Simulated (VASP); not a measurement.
# Te2As (P4/nmm) in VASP: a series of runs, part 2 of 2

VASP 6.6.1. The steps go on from the part before.

## 3. Single point, PBE

This run uses another cell than the first one, of 29.44 Å³/atom.

Contents of INCAR:

```
PREC = Accurate
ENCUT = 520
EDIFF = 1E-6
ISMEAR = 0
SIGMA = 0.1
LREAL = F
LASPH = T
NELM = 60
ALGO = Normal
ISIF = 2
LWAVE = F
LCHARG = F
GGA = PE
NBANDS = 26
```

Contents of KPOINTS:

```
Automatic mesh
0
Gamma
  4 4 2
```

Contents of POSCAR:

```
Te2As
1.0
    4.2321273973      0.0000000000      0.0000000000
    0.0000000000      4.2321273973      0.0000000000
    0.0000000000      0.0000000000      9.8609745681
Te As
4 2
Direct
    0.5000000000      0.0000000000      0.6445149952
    0.0000000000      0.5000000000      0.3554850048
    0.5000000000      0.0000000000      0.0307563689
    0.0000000000      0.5000000000      0.9692436311
    0.5000000000      0.0000000000      0.3597621070
    0.0000000000      0.5000000000      0.6402378930
```

Potentials or basis: VASP PAW PBE potentials, release 64 (Te, As).

Command:

```console
$ cat potpaw_PBE.64/Te/POTCAR potpaw_PBE.64/As/POTCAR > POTCAR
$ mpirun -np 1 vasp_std > vasp.out
```

OUTCAR:

```text
PREC = Accurate
   ENCUT = 520
   EDIFF = 1E-6
   ISMEAR = 0
   LREAL = F
   LASPH = T
   NELM = 60
   ISIF = 2
   GGA = PE

 ion  position               nearest neighbor table
   1  0.500  0.000  0.645-   5 2.81   6 2.99   6 2.99   6 2.99   6 2.99
   2  0.000  0.500  0.355-   6 2.81   5 2.99   5 2.99   5 2.99   5 2.99
   3  0.500  0.000  0.031-   4 3.05   4 3.05   4 3.05   4 3.05   5 3.24
   4  0.000  0.500  0.969-   3 3.05   3 3.05   3 3.05   3 3.05   6 3.24
   5  0.500  0.000  0.360-   1 2.81   2 2.99   2 2.99   2 2.99   2 2.99   3 3.24
   6  0.000  0.500  0.640-   2 2.81   1 2.99   1 2.99   1 2.99   1 2.99   4 3.24

  LATTYP: Found a simple tetragonal cell.
 ALAT       =     4.2321273973
 C/A-ratio  =     2.3300278187

  Lattice vectors:

 A1 = (   4.2321273973,   0.0000000000,   0.0000000000)
 A2 = (   0.0000000000,   4.2321273973,   0.0000000000)
 A3 = (   0.0000000000,   0.0000000000,   9.8609745681)

Analysis of symmetry for initial positions (statically):
=====================================================================
 Subroutine PRICEL returns:
 Original cell was already a primitive cell.

 Routine SETGRP: Setting up the symmetry group for a
 simple tetragonal supercell.

 Subroutine GETGRP returns: Found 16 space group operations
 (whereof  8 operations were pure point group operations)
 out of a pool of 16 trial point group operations.

The static configuration has the point symmetry D_2d.
 The point group associated with its full space group is D_4h.

Analysis of symmetry for dynamics (positions and initial velocities):
=====================================================================
 Subroutine PRICEL returns:
 Original cell was already a primitive cell.

 Routine SETGRP: Setting up the symmetry group for a
 simple tetragonal supercell.

 Subroutine GETGRP returns: Found 16 space group operations
 (whereof  8 operations were pure point group operations)
 out of a pool of 16 trial point group operations.

The dynamic configuration has the point symmetry D_2d.
 The point group associated with its full space group is D_4h.

[... 117 lines left out ...]
   LORBIT       =      0    0 simple, 1 ext, 2 COOP (PROOUT), +10 PAW based schemes
   GGA     = PE    functional components
   LHFCALC =     F    Hartree Fock is set to
   AEXX    =    0.0000 exact exchange contribution
   IVDW    =     0    specifies the selected vdW correction
   LEPSILON=     F    determine dielectric tensor
   LRPA    =     F    only Hartree local field effects (RPA)
 non-spin polarized calculation
 Gauss-broadening in eV      SIGMA  =   0.10
  energy-cutoff  :      520.00
  volume of cell :      176.62
 maximum number of plane-waves:      4780
 NGX is ok and might be reduce to    32
   NGX = 15   NGY = 15   NGZ = 37

 number of electron      33.9999998 magnetization

 Free energy of the ion-electron system (eV)
  ---------------------------------------------------
  ext. energy  EPLUGINS =         0.00000000
  ---------------------------------------------------
  free energy    TOTEN  =       -21.56049989 eV

  energy without entropy =      -21.54195265  energy(sigma->0) =      -21.55122627

 E-fermi :   5.9934     XC(G=0):  -9.3875

 val. band max:        5.8452732567   @ k =   0.5000   0.0000   0.0000
 cond. band min:       6.0032399394   @ k =   0.2500   0.2500   0.5000
 fundamental gap:      0.1579666827
 Fermi energy:         5.9933757105

 k-point     1 :       0.0000    0.0000    0.0000
  band No.  band energies     occupation
      1      -7.9292      2.00000
      2      -7.3040      2.00000
      3      -6.2777      2.00000
      4      -3.4928      2.00000
      5      -2.7337      2.00000
      6      -1.6518      2.00000
[... 337 lines left out ...]
     25      11.2789      0.00000
     26      11.2789      0.00000

------------------------ aborting loop because EDIFF is reached ----------------------------------------

  FORCE on cell =-STRESS in cart. coord.  units (eV):
  Direction    XX          YY          ZZ          XY          YZ          ZX
  --------------------------------------------------------------------------------------
  -------------------------------------------------------------------------------------
  Total       -0.1561409     -0.1561409      0.2891837      0.0000000      0.0000000     -0.0000000
  in kB       -1.4164127     -1.4164127      2.6232946      0.0000000      0.0000000     -0.0000000
  external PRESSURE =      -0.0698436 kB  Pullay stress =       0.0000000 kB

 VOLUME and BASIS-vectors are now :
 -----------------------------------------------------------------------------
  energy-cutoff  :      520.00
  volume of cell :      176.62
      direct lattice vectors                 reciprocal lattice vectors
     4.232127397  0.000000000  0.000000000     0.236287783  0.000000000  0.000000000
     0.000000000  4.232127397  0.000000000     0.000000000  0.236287783  0.000000000
     0.000000000  0.000000000  9.860974568     0.000000000  0.000000000  0.101409855

 POSITION                                       TOTAL-FORCE (eV/Angst)
 -----------------------------------------------------------------------------------
      2.11606      0.00000      6.35555         0.000000      0.000000      0.048477
      0.00000      2.11606      3.50543         0.000000     -0.000000     -0.048477
      2.11606      0.00000      0.30329        -0.000000      0.000000     -0.009466
      0.00000      2.11606      9.55769         0.000000      0.000000      0.009466
      2.11606      0.00000      3.54760         0.000000      0.000000     -0.015709
      0.00000      2.11606      6.31337         0.000000      0.000000      0.015709
 -----------------------------------------------------------------------------------
    total drift:                                0.000000      0.000000      0.000000

  FREE ENERGIE OF THE ION-ELECTRON SYSTEM (eV)
  ---------------------------------------------------
  free  energy   TOTEN  =       -21.5604998885 eV

  energy  without entropy=      -21.5419526478  energy(sigma->0) =      -21.55122627
```

stdout:

```text
POSCAR found type information on POSCAR TeAs
 POSCAR found :  2 types and       6 ions
 scaLAPACK will be used
 LDA part: xc-table for (Slater+PW92), standard interpolation
 POSCAR, INCAR and KPOINTS ok, starting setup
 FFT: planning ... GRIDC
 FFT: planning ... GRID_SOFT
 FFT: planning ... GRID
 WAVECAR not read
 entering main loop
```

It took 25 s on 1 thread of AMD EPYC 9R45 (Zen 5), shared host; peak memory 0.24 GiB.

What came out:

| Quantity | Value |
| --- | --- |
| Free energy | -21.5605 eV |
| Pressure | 0.0 GPa |
| Largest force | 0.048 eV/Å |
| Band gap on the k mesh | zero (bands 17 and 18 overlap by 2.74 eV) |

Forces on the atoms (eV/Å):
```
Te   0.000  0.000  0.048
Te   0.000  0.000 -0.048
Te   0.000  0.000 -0.009
Te   0.000  0.000  0.009
As   0.000  0.000 -0.016
As   0.000  0.000  0.016
```

Levels at points of the mesh, in eV from the Fermi level:
| k point | band 12 | band 13 | band 14 | band 15 | band 16 | band 17 | band 18 | band 19 | band 20 | band 21 |
| --- | --- | --- | --- | --- | --- | --- | --- | --- | --- | --- |
| (0.00, 0.00, 0.00) | -3.73 | -2.84 | -2.84 | -1.20 | -0.40 | 0.96 | 2.16 | 2.16 | 2.36 | 2.57 |
| (0.50, 0.00, 0.00) | -2.09 | -1.73 | -1.73 | -1.61 | -1.61 | -0.69 | -0.69 | -0.64 | -0.64 | -0.15 |
| (0.50, 0.50, 0.00) | -4.69 | -3.04 | -3.04 | -2.12 | -2.12 | 2.05 | 2.05 | 2.68 | 2.68 | 3.48 |
| (0.00, 0.00, 0.50) | -2.73 | -2.73 | -2.28 | -2.02 | -1.14 | 1.51 | 2.19 | 2.19 | 2.45 | 2.45 |
| (0.50, 0.00, 0.50) | -1.95 | -1.82 | -1.82 | -1.64 | -1.64 | -0.55 | -0.55 | -0.49 | -0.49 | 0.01 |
| (0.50, 0.50, 0.50) | -4.55 | -3.75 | -3.75 | -0.70 | -0.70 | 1.40 | 1.40 | 1.55 | 1.55 | 4.07 |

Caveat: the k points lie up to 0.37 Å⁻¹ apart, too coarse for converged energies and pressures of a metal; spin-orbit coupling is left out, which moves the levels of the heavy elements.

## 4. Relaxation of cell and atoms, PBE

Contents of INCAR:

```
SYSTEM = Te2As
PREC = Accurate
ENCUT = 600
EDIFF = 1E-7
ISMEAR = 0
SIGMA = 0.1
LREAL = .FALSE.
LASPH = .TRUE.
NELM = 80
ALGO = Normal
ISIF = 3
LWAVE = .FALSE.
LCHARG = .FALSE.
GGA = PE
IBRION = 2
NSW = 90
EDIFFG = -0.04
```

Contents of KPOINTS:

```
regular mesh
0
G
  4 4 2
  0 0 0
```

Contents of POSCAR:

```
Te2As
1.0
    3.8681729700      0.0000000000      0.0000000000
    0.0000000000      3.8681729700      0.0000000000
    0.0000000000      0.0000000000     11.2687039300
Te As
4 2
Direct
    0.5000000000      0.0000000000      0.7552999900
    0.0000000000      0.5000000000      0.2447000100
    0.5000000000      0.0000000000      0.0776000000
    0.0000000000      0.5000000000      0.9224000000
    0.5000000000      0.0000000000      0.3664999900
    0.0000000000      0.5000000000      0.6335000100
```

Command:

```console
$ cat potpaw_PBE.64/Te/POTCAR potpaw_PBE.64/As/POTCAR > POTCAR
$ mpirun -np 1 vasp_std > vasp.out
```

It took 23 min on 1 thread of AMD EPYC 9R45 (Zen 5), shared host; peak memory 0.31 GiB.

It converged, with:

```
Free energy                           : -21.5299 eV
Relaxed volume                        : 29.37 Å³/atom
Relaxed cell                          : a = 4.233 Å, b = 4.233 Å, c = 9.834 Å, α = 90.00°, β = 90.00°, γ = 90.00°
Space group after relaxing (to 0.1 Å) : P4/nmm (No. 129)
Energy gained by relaxing             : 425.8 meV/atom
Ionic steps                           : 69
Pressure after relaxing               : 0.0 GPa
Largest force after relaxing          : 0.014 eV/Å
```

Forces on the atoms (eV/Å):
```
Te   0.000  0.000 -0.004
Te   0.000  0.000  0.004
Te   0.000  0.000 -0.014
Te   0.000  0.000  0.014
As   0.000  0.000 -0.012
As   0.000  0.000  0.012
```

Stress tensor (GPa, compression positive):
```
 0.02  0.00  0.00
 0.00  0.02  0.00
 0.00  0.00 -0.12
```

The path:
```
step  energy change (eV)  largest force (eV/Å)  pressure (GPa)  volume (Å³)
   1              0.0000                1.1910           -0.50       168.61
   3             -0.4812                0.7045            3.48       160.03
   5             -0.5404                0.3876            4.66       158.57
   7             -0.7621                0.1998            2.48       168.11
   9             -0.8492                0.1619           -0.89       176.16
  11             -0.8520                0.1271           -0.42       174.85
  13             -0.8735                0.1736           -0.11       172.90
  15             -1.0435                0.6705            2.49       163.78
  17             -1.2031                0.7082            4.60       157.66
  19             -1.2146                0.7534            5.92       154.82
  21             -1.2198                0.7535            6.14       154.43
  23             -1.2267                0.7463            6.39       153.99
  25             -1.2701                0.7409            5.91       154.88
  27             -1.4112                0.7125            4.13       158.45
  29             -1.5500                0.6698           -0.85       173.12
  31             -1.5806                0.6756            0.12       169.48
  33             -1.6595                0.5975           -0.49       171.71
  35             -1.7274                0.4346           -0.73       173.65
  37             -1.7419                0.5863            3.10       165.00
  39             -1.8190                0.4357            0.91       170.02
  41             -1.8148                1.1001           -1.05       179.95
  43             -1.9384                0.7918           -0.61       175.41
  45             -2.0354                1.4156            1.30       179.35
  47             -2.1152                0.9785            0.56       178.45
  49             -2.2262                1.0203            0.62       182.03
  51             -2.3229                0.4842           -0.66       185.23
  53             -2.4971                0.3152            0.46       178.63
  55             -2.5081                0.3646            0.84       176.79
  57             -2.5277                0.3148            0.03       176.99
  59             -2.5375                0.1966            0.09       177.15
  61             -2.5430                0.1155           -0.16       177.77
  63             -2.5491                0.0917           -0.39       177.97
  65             -2.5512                0.0975           -0.06       176.68
  67             -2.5526                0.0609            0.02       176.38
  69             -2.5547                0.0142           -0.03       176.19
```

Final structure:
```
CELL_PARAMETERS angstrom
4.23285 0.00000 0.00000
0.00000 4.23285 0.00000
0.00000 0.00000 9.83379
ATOMIC_POSITIONS crystal
Te 0.50000 0.00000 0.64507
Te 0.00000 0.50000 0.35493
Te 0.50000 0.00000 0.02928
Te 0.00000 0.50000 0.97072
As 0.50000 0.00000 0.35755
As 0.00000 0.50000 0.64245
```

Levels at points of the mesh, in eV from the Fermi level:
| k point | band 12 | band 13 | band 14 | band 15 | band 16 | band 17 | band 18 | band 19 | band 20 | band 21 |
| --- | --- | --- | --- | --- | --- | --- | --- | --- | --- | --- |
| (0.00, 0.00, 0.00) | -3.77 | -2.97 | -2.97 | -1.26 | -0.44 | 0.87 | 2.14 | 2.14 | 2.28 | 2.54 |
| (0.50, 0.00, 0.00) | -2.17 | -1.83 | -1.83 | -1.65 | -1.65 | -0.77 | -0.77 | -0.76 | -0.76 | -0.27 |
| (0.50, 0.50, 0.00) | -4.82 | -3.11 | -3.11 | -2.19 | -2.19 | 2.10 | 2.10 | 2.59 | 2.59 | 3.40 |
| (0.00, 0.00, 0.50) | -2.85 | -2.85 | -2.32 | -2.10 | -1.22 | 1.49 | 2.22 | 2.22 | 2.36 | 2.54 |
| (0.50, 0.00, 0.50) | -1.97 | -1.86 | -1.86 | -1.70 | -1.70 | -0.67 | -0.67 | -0.57 | -0.57 | -0.08 |
| (0.50, 0.50, 0.50) | -4.67 | -3.84 | -3.84 | -0.70 | -0.70 | 1.26 | 1.26 | 1.56 | 1.56 | 3.99 |

Caveat: the k points lie up to 0.37 Å⁻¹ apart in the final cell; the bands computed are all filled at some k points, so no gap is given; spin-orbit coupling is left out, which moves the levels of the heavy elements.

## 5. Overview

```csv
task,cell,cutoff (eV),gap on the mesh (eV),pressure (GPa),largest force (eV/Å)
single point,"a = 3.868, b = 3.868, c = 11.269 Å, 6 atoms, atomic positions A",520,none,-0.5,1.19
single point,"a = 4.232, b = 4.232, c = 9.861 Å, 6 atoms, atomic positions B",520,none,0.0,0.05
relaxation of cell and atoms,"relaxed from a = 3.868, b = 3.868, c = 11.269 Å, 6 atoms, atomic positions A",600,-,0.0,0.01
```

Alike in all rows: level PBE; potentials or basis VASP PAW PBE potentials, release 64 (Te, As); no spin polarisation; k mesh 4 × 4 × 2; smearing gaussian 0.1 eV.

Caveats: all runs use coarse meshes; spin-orbit coupling is left out, which moves the levels of the heavy elements; this functional lacks dispersion, which binds the layers, so the pressure and a relaxed spacing across them are unreliable (at least some runs); forces of over 1 eV/Å act on the atoms, so gaps and moduli don't describe the material at rest (at least some runs); the bands computed are all filled at some k points, so no gap is given (at least some runs).

Total energies depend on the potentials used, so only differences within one code and one set of settings carry meaning.

The «fundamental gap» in VASP's log is the distance between the sampled levels on either side of the Fermi energy, which even a metal has on a finite mesh.

A second look at the settings:

There is a warning in the output of one of the VASP runs behind these results (Te2As, PBE, 4×4×2 mesh):

```
Your highest band is occupied at some k-points! Unless you are
performing a calculation for an insulator or semiconductor, without [...]
```

With 21 bands the highest one wasn't always empty. A run without an empty band can't tell whether further states should be occupied, and if they should, its results are off.

So the calculation was run again with this line in the INCAR, and nothing else changed:

```
NBANDS = 30
```

The warning no longer appears.

|  | first run | second run |
| --- | --- | --- |
| energy per atom, σ → 0 (eV) | -3.5872 | -3.5918 |
| relaxed volume per atom (Å³) | 29.37 | 29.43 |
| relaxed length of the first cell vector (Å) | 4.233 | 4.223 |
| relaxed length of the third cell vector (Å) | 9.834 | 9.901 |

With the change the energy per atom falls by 0.0046 eV. As far as this setting goes, the second run's values are the better ones. But the second run ends far from its input cell, whose plane waves it kept, so it should be relaxed again from there. The other settings and the input cell are as before, and weren't tested.

Both runs used VASP 6.6.1, the later one in a build with local bug fixes that don't change this comparison. The second took 37 min on one core of an Intel Xeon 6975P-C, on a shared host.
